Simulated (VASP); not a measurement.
# ZrTaS3 (Pm-3m) in VASP: notebook, part 2 of 2

VASP 6.6.1.

## 4. Relaxation of cell and atoms, PBE, collinear spin

This run uses another cell than the first one, of 22.70 Å³/atom.

INCAR

```
PREC = Accurate
ENCUT = 600
EDIFF = 1E-6
ISMEAR = 0
SIGMA = 0.1
LREAL = F
LASPH = T
NELM = 150
ALGO = Normal
ISIF = 3
LWAVE = F
LCHARG = F
ISPIN = 2
MAGMOM = 0 1 0 0 0
LORBIT = 11
LMAXMIX = 4
GGA = PE
IBRION = 2
NSW = 90
EDIFFG = -0.04
```

KPOINTS

```
Automatic mesh
0
Gamma
  4 4 4
```

POSCAR

```
ZrTaS3
1.0
    4.8420579300      0.0000000000      0.0000000000
    0.0000000000      4.8420579300      0.0000000000
    0.0000000000      0.0000000000      4.8420579300
Zr Ta S
1 1 3
Direct
    0.0000000000      0.0000000000      0.0000000000
    0.5000000000      0.5000000000      0.5000000000
    0.0000000000      0.5000000000      0.5000000000
    0.5000000000      0.0000000000      0.5000000000
    0.5000000000      0.5000000000      0.0000000000
```

Potentials or basis: VASP PAW PBE potentials, release 64 (Zr_sv, Ta_pv, S).

Run with:

```bash
$ cat potpaw_PBE.64/Zr_sv/POTCAR potpaw_PBE.64/Ta_pv/POTCAR potpaw_PBE.64/S/POTCAR > POTCAR
$ mpirun -np 1 vasp_std > vasp.out
```

OUTCAR:

```text
PREC = Accurate
   ENCUT = 600
   EDIFF = 1E-6
   ISMEAR = 0
   LREAL = F
   LASPH = T
   NELM = 150
   ISIF = 3
   ISPIN = 2
   LORBIT = 11
   GGA = PE
   IBRION = 2
   NSW = 90
   EDIFFG = -0.04

 ion  position               nearest neighbor table
   1  0.000  0.000  0.000-
   2  0.500  0.500  0.500-   3 2.42   4 2.42   5 2.42   5 2.42   4 2.42   3 2.42
   3  0.000  0.500  0.500-   2 2.42   2 2.42
   4  0.500  0.000  0.500-   2 2.42   2 2.42
   5  0.500  0.500  0.000-   2 2.42   2 2.42

  LATTYP: Found a simple cubic cell.
 ALAT       =     4.8420579300

  Lattice vectors:

 A1 = (   4.8420579300,   0.0000000000,   0.0000000000)
 A2 = (   0.0000000000,   4.8420579300,   0.0000000000)
 A3 = (   0.0000000000,   0.0000000000,   4.8420579300)

Analysis of symmetry for initial positions (statically):
=====================================================================
 Subroutine PRICEL returns:
 Original cell was already a primitive cell.

 Routine SETGRP: Setting up the symmetry group for a
 simple cubic supercell.

 Subroutine GETGRP returns: Found 48 space group operations
 (whereof 48 operations were pure point group operations)
 out of a pool of 48 trial point group operations.

The static configuration has the point symmetry O_h .

Analysis of symmetry for dynamics (positions and initial velocities):
=====================================================================
 Subroutine PRICEL returns:
 Original cell was already a primitive cell.

 Routine SETGRP: Setting up the symmetry group for a
 simple cubic supercell.

 Subroutine GETGRP returns: Found 48 space group operations
 (whereof 48 operations were pure point group operations)
 out of a pool of 48 trial point group operations.

The dynamic configuration has the point symmetry O_h .

Analysis of structural, dynamic, and magnetic symmetry:
=====================================================================
 Subroutine PRICEL returns:
 Original cell was already a primitive cell.

[... 120 lines left out ...]
  Fermi-wavevector in a.u.,A,eV,Ry     =   1.165841  2.203121 18.492850  1.359186
  Thomas-Fermi vector in A             =   2.302362
   LORBIT       =     11    0 simple, 1 ext, 2 COOP (PROOUT), +10 PAW based schemes
   GGA     = PE    functional components
   LHFCALC =     F    Hartree Fock is set to
   AEXX    =    0.0000 exact exchange contribution
   IVDW    =     0    specifies the selected vdW correction
   LEPSILON=     F    determine dielectric tensor
   LRPA    =     F    only Hartree local field effects (RPA)
 conjugate gradient relaxation of ions
 spin polarized calculation
 Gauss-broadening in eV      SIGMA  =   0.10
  energy-cutoff  :      600.00
  volume of cell :      113.52
 maximum number of plane-waves:      3840
 NGX is ok and might be reduce to    40
   NGX = 19   NGY = 19   NGZ = 19

--------------------------------------- Ionic step        1  -------------------------------------------

 number of electron      41.0000002 magnetization      -0.0273833

 number of electron      41.0000002 magnetization       0.0059874

 Free energy of the ion-electron system (eV)
  ---------------------------------------------------
  ext. energy  EPLUGINS =         0.00000000
  ---------------------------------------------------
  free energy    TOTEN  =       -33.73988213 eV

  energy without entropy =      -33.68703046  energy(sigma->0) =      -33.71345630

 E-fermi :   6.1324     XC(G=0):  -9.9855

 val. band max:        6.1281868188   @ k =   0.5000   0.2500   0.0000
 cond. band min:       6.1593248184   @ k =   0.5000   0.5000   0.5000
 fundamental gap:      0.0311379995
 Fermi energy:         6.1324488927

 spin component 1

 k-point     1 :       0.0000    0.0000    0.0000
  band No.  band energies     occupation
      1     -44.9403      1.00000
      2     -29.7885      1.00000
      3     -29.7885      1.00000
      4     -29.7885      1.00000
      5     -22.8771      1.00000
      6     -22.8771      1.00000
[... 633 lines left out ...]
 number of electron      40.9999996 magnetization      -0.0003602

 number of electron      40.9999996 magnetization       0.0004252

 Free energy of the ion-electron system (eV)
  ---------------------------------------------------
  ext. energy  EPLUGINS =         0.00000000
  ---------------------------------------------------
  free energy    TOTEN  =       -33.93444854 eV

  energy without entropy =      -33.88943939  energy(sigma->0) =      -33.91194397

 E-fermi :   6.9304     XC(G=0): -10.3357

 val. band max:        6.9187557323   @ k =   0.5000   0.2500   0.0000
 cond. band min:       6.9697686312   @ k =   0.5000   0.2500   0.0000
 fundamental gap:      0.0510128989
 Fermi energy:         6.9303665722

 spin component 1

 k-point     1 :       0.0000    0.0000    0.0000
  band No.  band energies     occupation
      1     -44.0875      1.00000
      2     -28.8310      1.00000
      3     -28.8310      1.00000
      4     -28.8310      1.00000
      5     -22.0289      1.00000
      6     -22.0289      1.00000
[... 584 lines left out ...]
  FREE ENERGIE OF THE ION-ELECTRON SYSTEM (eV)
  ---------------------------------------------------
  free  energy   TOTEN  =       -33.9344485400 eV

  energy  without entropy=      -33.8894393950  energy(sigma->0) =      -33.91194397

 reached required accuracy - stopping structural energy minimisation

 total charge

# of ion       s       p       d       tot
------------------------------------------
    1        2.071   5.900   1.514   9.485
    2        0.312   6.244   2.401   8.956
    3        1.339   2.422   0.000   3.760
    4        1.339   2.422   0.000   3.760
    5        1.339   2.422   0.000   3.760
--------------------------------------------------
tot          6.399  19.408   3.915  29.722

 magnetization (x)

# of ion       s       p       d       tot
------------------------------------------
    1        0.000  -0.000   0.001   0.001
    2        0.000   0.000   0.000   0.000
    3        0.000  -0.000   0.000  -0.000
    4        0.000  -0.000   0.000  -0.000
    5        0.000  -0.000   0.000  -0.000
--------------------------------------------------
tot          0.000  -0.000   0.001   0.001
```

OSZICAR:

```text
N       E                     dE             d eps       ncg     rms          rms(c)
DAV:   1     0.350622455588E+03    0.35062E+03   -0.22628E+04  1000   0.171E+03
DAV:   2    -0.138043253563E+02   -0.36443E+03   -0.36042E+03  1213   0.387E+02
DAV:   3    -0.377958779629E+02   -0.23992E+02   -0.23586E+02  1475   0.868E+01
DAV:   4    -0.388124484365E+02   -0.10166E+01   -0.10119E+01  1575   0.150E+01
[... 40 lines left out ...]
DAV:   8    -0.339344624843E+02    0.33537E-04   -0.64475E-04  1285   0.107E-01    0.425E-02
DAV:   9    -0.339344655443E+02   -0.30600E-05   -0.40999E-05  1411   0.322E-02    0.259E-02
DAV:  10    -0.339344767380E+02   -0.11194E-04   -0.11421E-05  1159   0.115E-02    0.273E-02
DAV:  11    -0.339344490655E+02    0.27673E-04   -0.83229E-05  1403   0.270E-02    0.669E-03
DAV:  12    -0.339344485400E+02    0.52545E-06   -0.17086E-06   833   0.621E-03
   3 F= -.33934449E+02 E0= -.33911944E+02  d E =-.194566E+00  mag=    -0.0005
```

It took 8.4 min on 1 thread of Intel Xeon 8259CL, shared host; peak memory 0.32 GiB.

What came out:

* Free energy: -33.9344 eV
* Relaxed volume: 21.03 Å³/atom
* Relaxed cell: a = 4.720 Å, b = 4.720 Å, c = 4.720 Å, α = 90.00°, β = 90.00°, γ = 90.00°
* Space group after relaxing (to 0.1 Å): Pm-3m (No. 221)
* Energy gained by relaxing: 38.9 meV/atom
* Ionic steps: 3
* Pressure after relaxing: -0.1 GPa
* Net moment: 0.00 μB per cell
* Valence electrons inside the program's atomic spheres: Zr 9.48; Ta 8.96; S 3.76

Step by step:
| step | energy change (eV) | largest force (eV/Å) | pressure (GPa) | volume (Å³) |
| --- | --- | --- | --- | --- |
| 1 | 0.0000 | 0.0000 | -6.87 | 113.52 |
| 2 | -0.0318 | 0.0000 | 8.15 | 98.27 |
| 3 | -0.1946 | 0.0000 | -0.07 | 105.14 |

Final structure:
```cif
data_structure
_symmetry_space_group_name_H-M 'P 1'
_symmetry_Int_Tables_number 1
_cell_length_a 4.7198
_cell_length_b 4.7198
_cell_length_c 4.7198
_cell_angle_alpha 90.000
_cell_angle_beta 90.000
_cell_angle_gamma 90.000
_cell_volume 105.14
loop_
_atom_site_label
_atom_site_type_symbol
_atom_site_fract_x
_atom_site_fract_y
_atom_site_fract_z
_atom_site_occupancy
Zr1 Zr 0.00000 0.00000 0.00000 1
Ta1 Ta 0.50000 0.50000 0.50000 1
S1 S 0.00000 0.50000 0.50000 1
S2 S 0.50000 0.00000 0.50000 1
S3 S 0.50000 0.50000 0.00000 1
```

Caveat: the highest band isn't always empty, so the run may have too few bands; spin-orbit coupling is left out, which moves the levels of the heavy elements.

## 5. Single point, PBE, collinear spin

This run uses another cell than the first one, of 21.21 Å³/atom.

INCAR

```
PREC = Accurate ; ENCUT = 520
EDIFF = 1E-6 ; ISMEAR = 0
SIGMA = 0.1 ; LREAL = F
LASPH = T ; NELM = 150
ALGO = Normal ; ISIF = 2
LWAVE = F ; LCHARG = F
ISPIN = 2 ; MAGMOM = 1.48 0.22 0 0 0
LORBIT = 11 ; LMAXMIX = 4
GGA = PE ; NBANDS = 32
```

KPOINTS

```
regular mesh
0
Gamma
  8 8 8
```

POSCAR, as its differences from that of step 4:

```diff
@@ -2,5 +2,5 @@
 1.0
-    4.8420579300      0.0000000000      0.0000000000
-    0.0000000000      4.8420579300      0.0000000000
-    0.0000000000      0.0000000000      4.8420579300
+    4.7337263006      0.0000000000      0.0000000000
+    0.0000000000      4.7337263006      0.0000000000
+    0.0000000000      0.0000000000      4.7337263006
 Zr Ta S
```

Run with:

```bash
$ cat potpaw_PBE.64/Zr_sv/POTCAR potpaw_PBE.64/Ta_pv/POTCAR potpaw_PBE.64/S/POTCAR > POTCAR
$ mpirun -np 1 vasp_std > vasp.out
```

Wall time 7.4 min (1 thread of Intel Xeon 8259CL, shared host); peak memory 0.36 GiB.

The run converged. Its results:

```yaml
Free_energy: -34.1872 eV
Pressure: 0.0 GPa
Net_moment: 1.76 μB per cell
Site_moments: Zr +1.16; Ta +0.11; S -0.04 μB
Valence_electrons_inside_the_program's_atomic_spheres: Zr 9.53; Ta 8.94; S 3.76
```

Levels at points of the mesh, in eV from the Fermi level:
Spin up:
| k point | band 19 | band 20 | band 21 | band 22 | band 23 | band 24 | band 25 | band 26 |
| --- | --- | --- | --- | --- | --- | --- | --- | --- |
| (0.00, 0.00, 0.00) | -1.89 | -1.87 | -1.87 | -1.87 | -1.16 | -1.16 | -0.50 | 0.31 |
| (0.50, 0.00, 0.00) | -2.36 | -1.44 | -0.30 | -0.24 | 0.72 | 1.22 | 1.22 | 1.46 |
| (0.50, 0.50, 0.00) | -1.69 | -0.43 | 0.04 | 0.63 | 0.63 | 0.69 | 1.44 | 2.05 |
| (0.50, 0.50, 0.50) | -1.25 | -0.41 | -0.08 | -0.08 | -0.08 | -0.03 | -0.03 | 2.07 |
Spin down:
```
           k point  band 17  band 18  band 19  band 20  band 21  band 22
(0.00, 0.00, 0.00)    -1.88    -1.88    -1.88    -1.66    -1.66    -1.66
(0.50, 0.00, 0.00)    -3.76    -2.31    -2.31    -1.35     0.53     1.19
(0.50, 0.50, 0.00)    -3.76    -3.76    -1.52     0.83     0.83     1.20
(0.50, 0.50, 0.50)    -1.30    -1.30    -1.30     0.36     0.73     0.73
```

Caveat: spin-orbit coupling is left out, which moves the levels of the heavy elements.

## 6. Summary

```csv
task,cell,k mesh,cutoff (eV),gap on the mesh (eV),pressure (GPa),moment (μB)
single point,"a = 4.745 Å, 5 atoms",4 × 4 × 4,520,none,-1.7,0.00
single point,"a = 4.842 Å, 5 atoms",4 × 4 × 4,520,none,-6.9,0.02
relaxation of cell and atoms,"relaxed from a = 4.842 Å, 5 atoms",4 × 4 × 4,600,-,-0.1,0.00
single point,"a = 4.734 Å, 5 atoms",8 × 8 × 8,520,none,0.0,1.76
```

Alike in all rows: level PBE; potentials or basis VASP PAW PBE potentials, release 64 (Zr_sv, Ta_pv, S); spin collinear; smearing gaussian 0.1 eV.

Caveats: spin-orbit coupling is left out, which moves the levels of the heavy elements; the cell stands under tension (at least some runs); the highest band isn't always empty, so the run may have too few bands (at least some runs).

Absolute energies hang on the potentials; compare differences alone.

The gap in the log of VASP goes by the Fermi energy; the results here count the filled bands.

Checking the settings:

The output of one of the VASP runs behind these results (ZrTaS3, PBE, 4×4×4 mesh) holds a warning:

```
Your highest band is occupied at some k-points! Unless you are
performing a calculation for an insulator or semiconductor, without
unoccupied bands, you have included TOO FEW BANDS!! Please increase
the parameter NBANDS in file INCAR to ensure that the highest band
is unoccupied at all k-points. It is always recommended to include
a few unoccupied bands to accelerate the convergence of
molecular-dynamics runs (even for insulators or semiconductors),
since the presence of unoccupied bands improves wavefunction
prediction and helps to suppress 'band-crossings'.
```

With 25 bands the highest one wasn't always empty. A run without an empty band can't tell whether further states should be occupied, and if they should, its results are off.

So the calculation was run again with this line in the INCAR, all else as before:

```
NBANDS = 35
```

The warning no longer appears.

|  | first run | second run |
| --- | --- | --- |
| energy per atom, σ → 0 (eV) | -6.7824 | -6.7824 |
| relaxed volume per atom (Å³) | 21.03 | 21.03 |
| relaxed length of the first cell vector (Å) | 4.720 | 4.720 |

Here the values hardly move, which could only be known by checking.

Both runs used VASP 6.6.1, the later one in a build with local bug fixes. The second took 164 s on one core of an Intel Xeon 6975P-C, on a shared host.
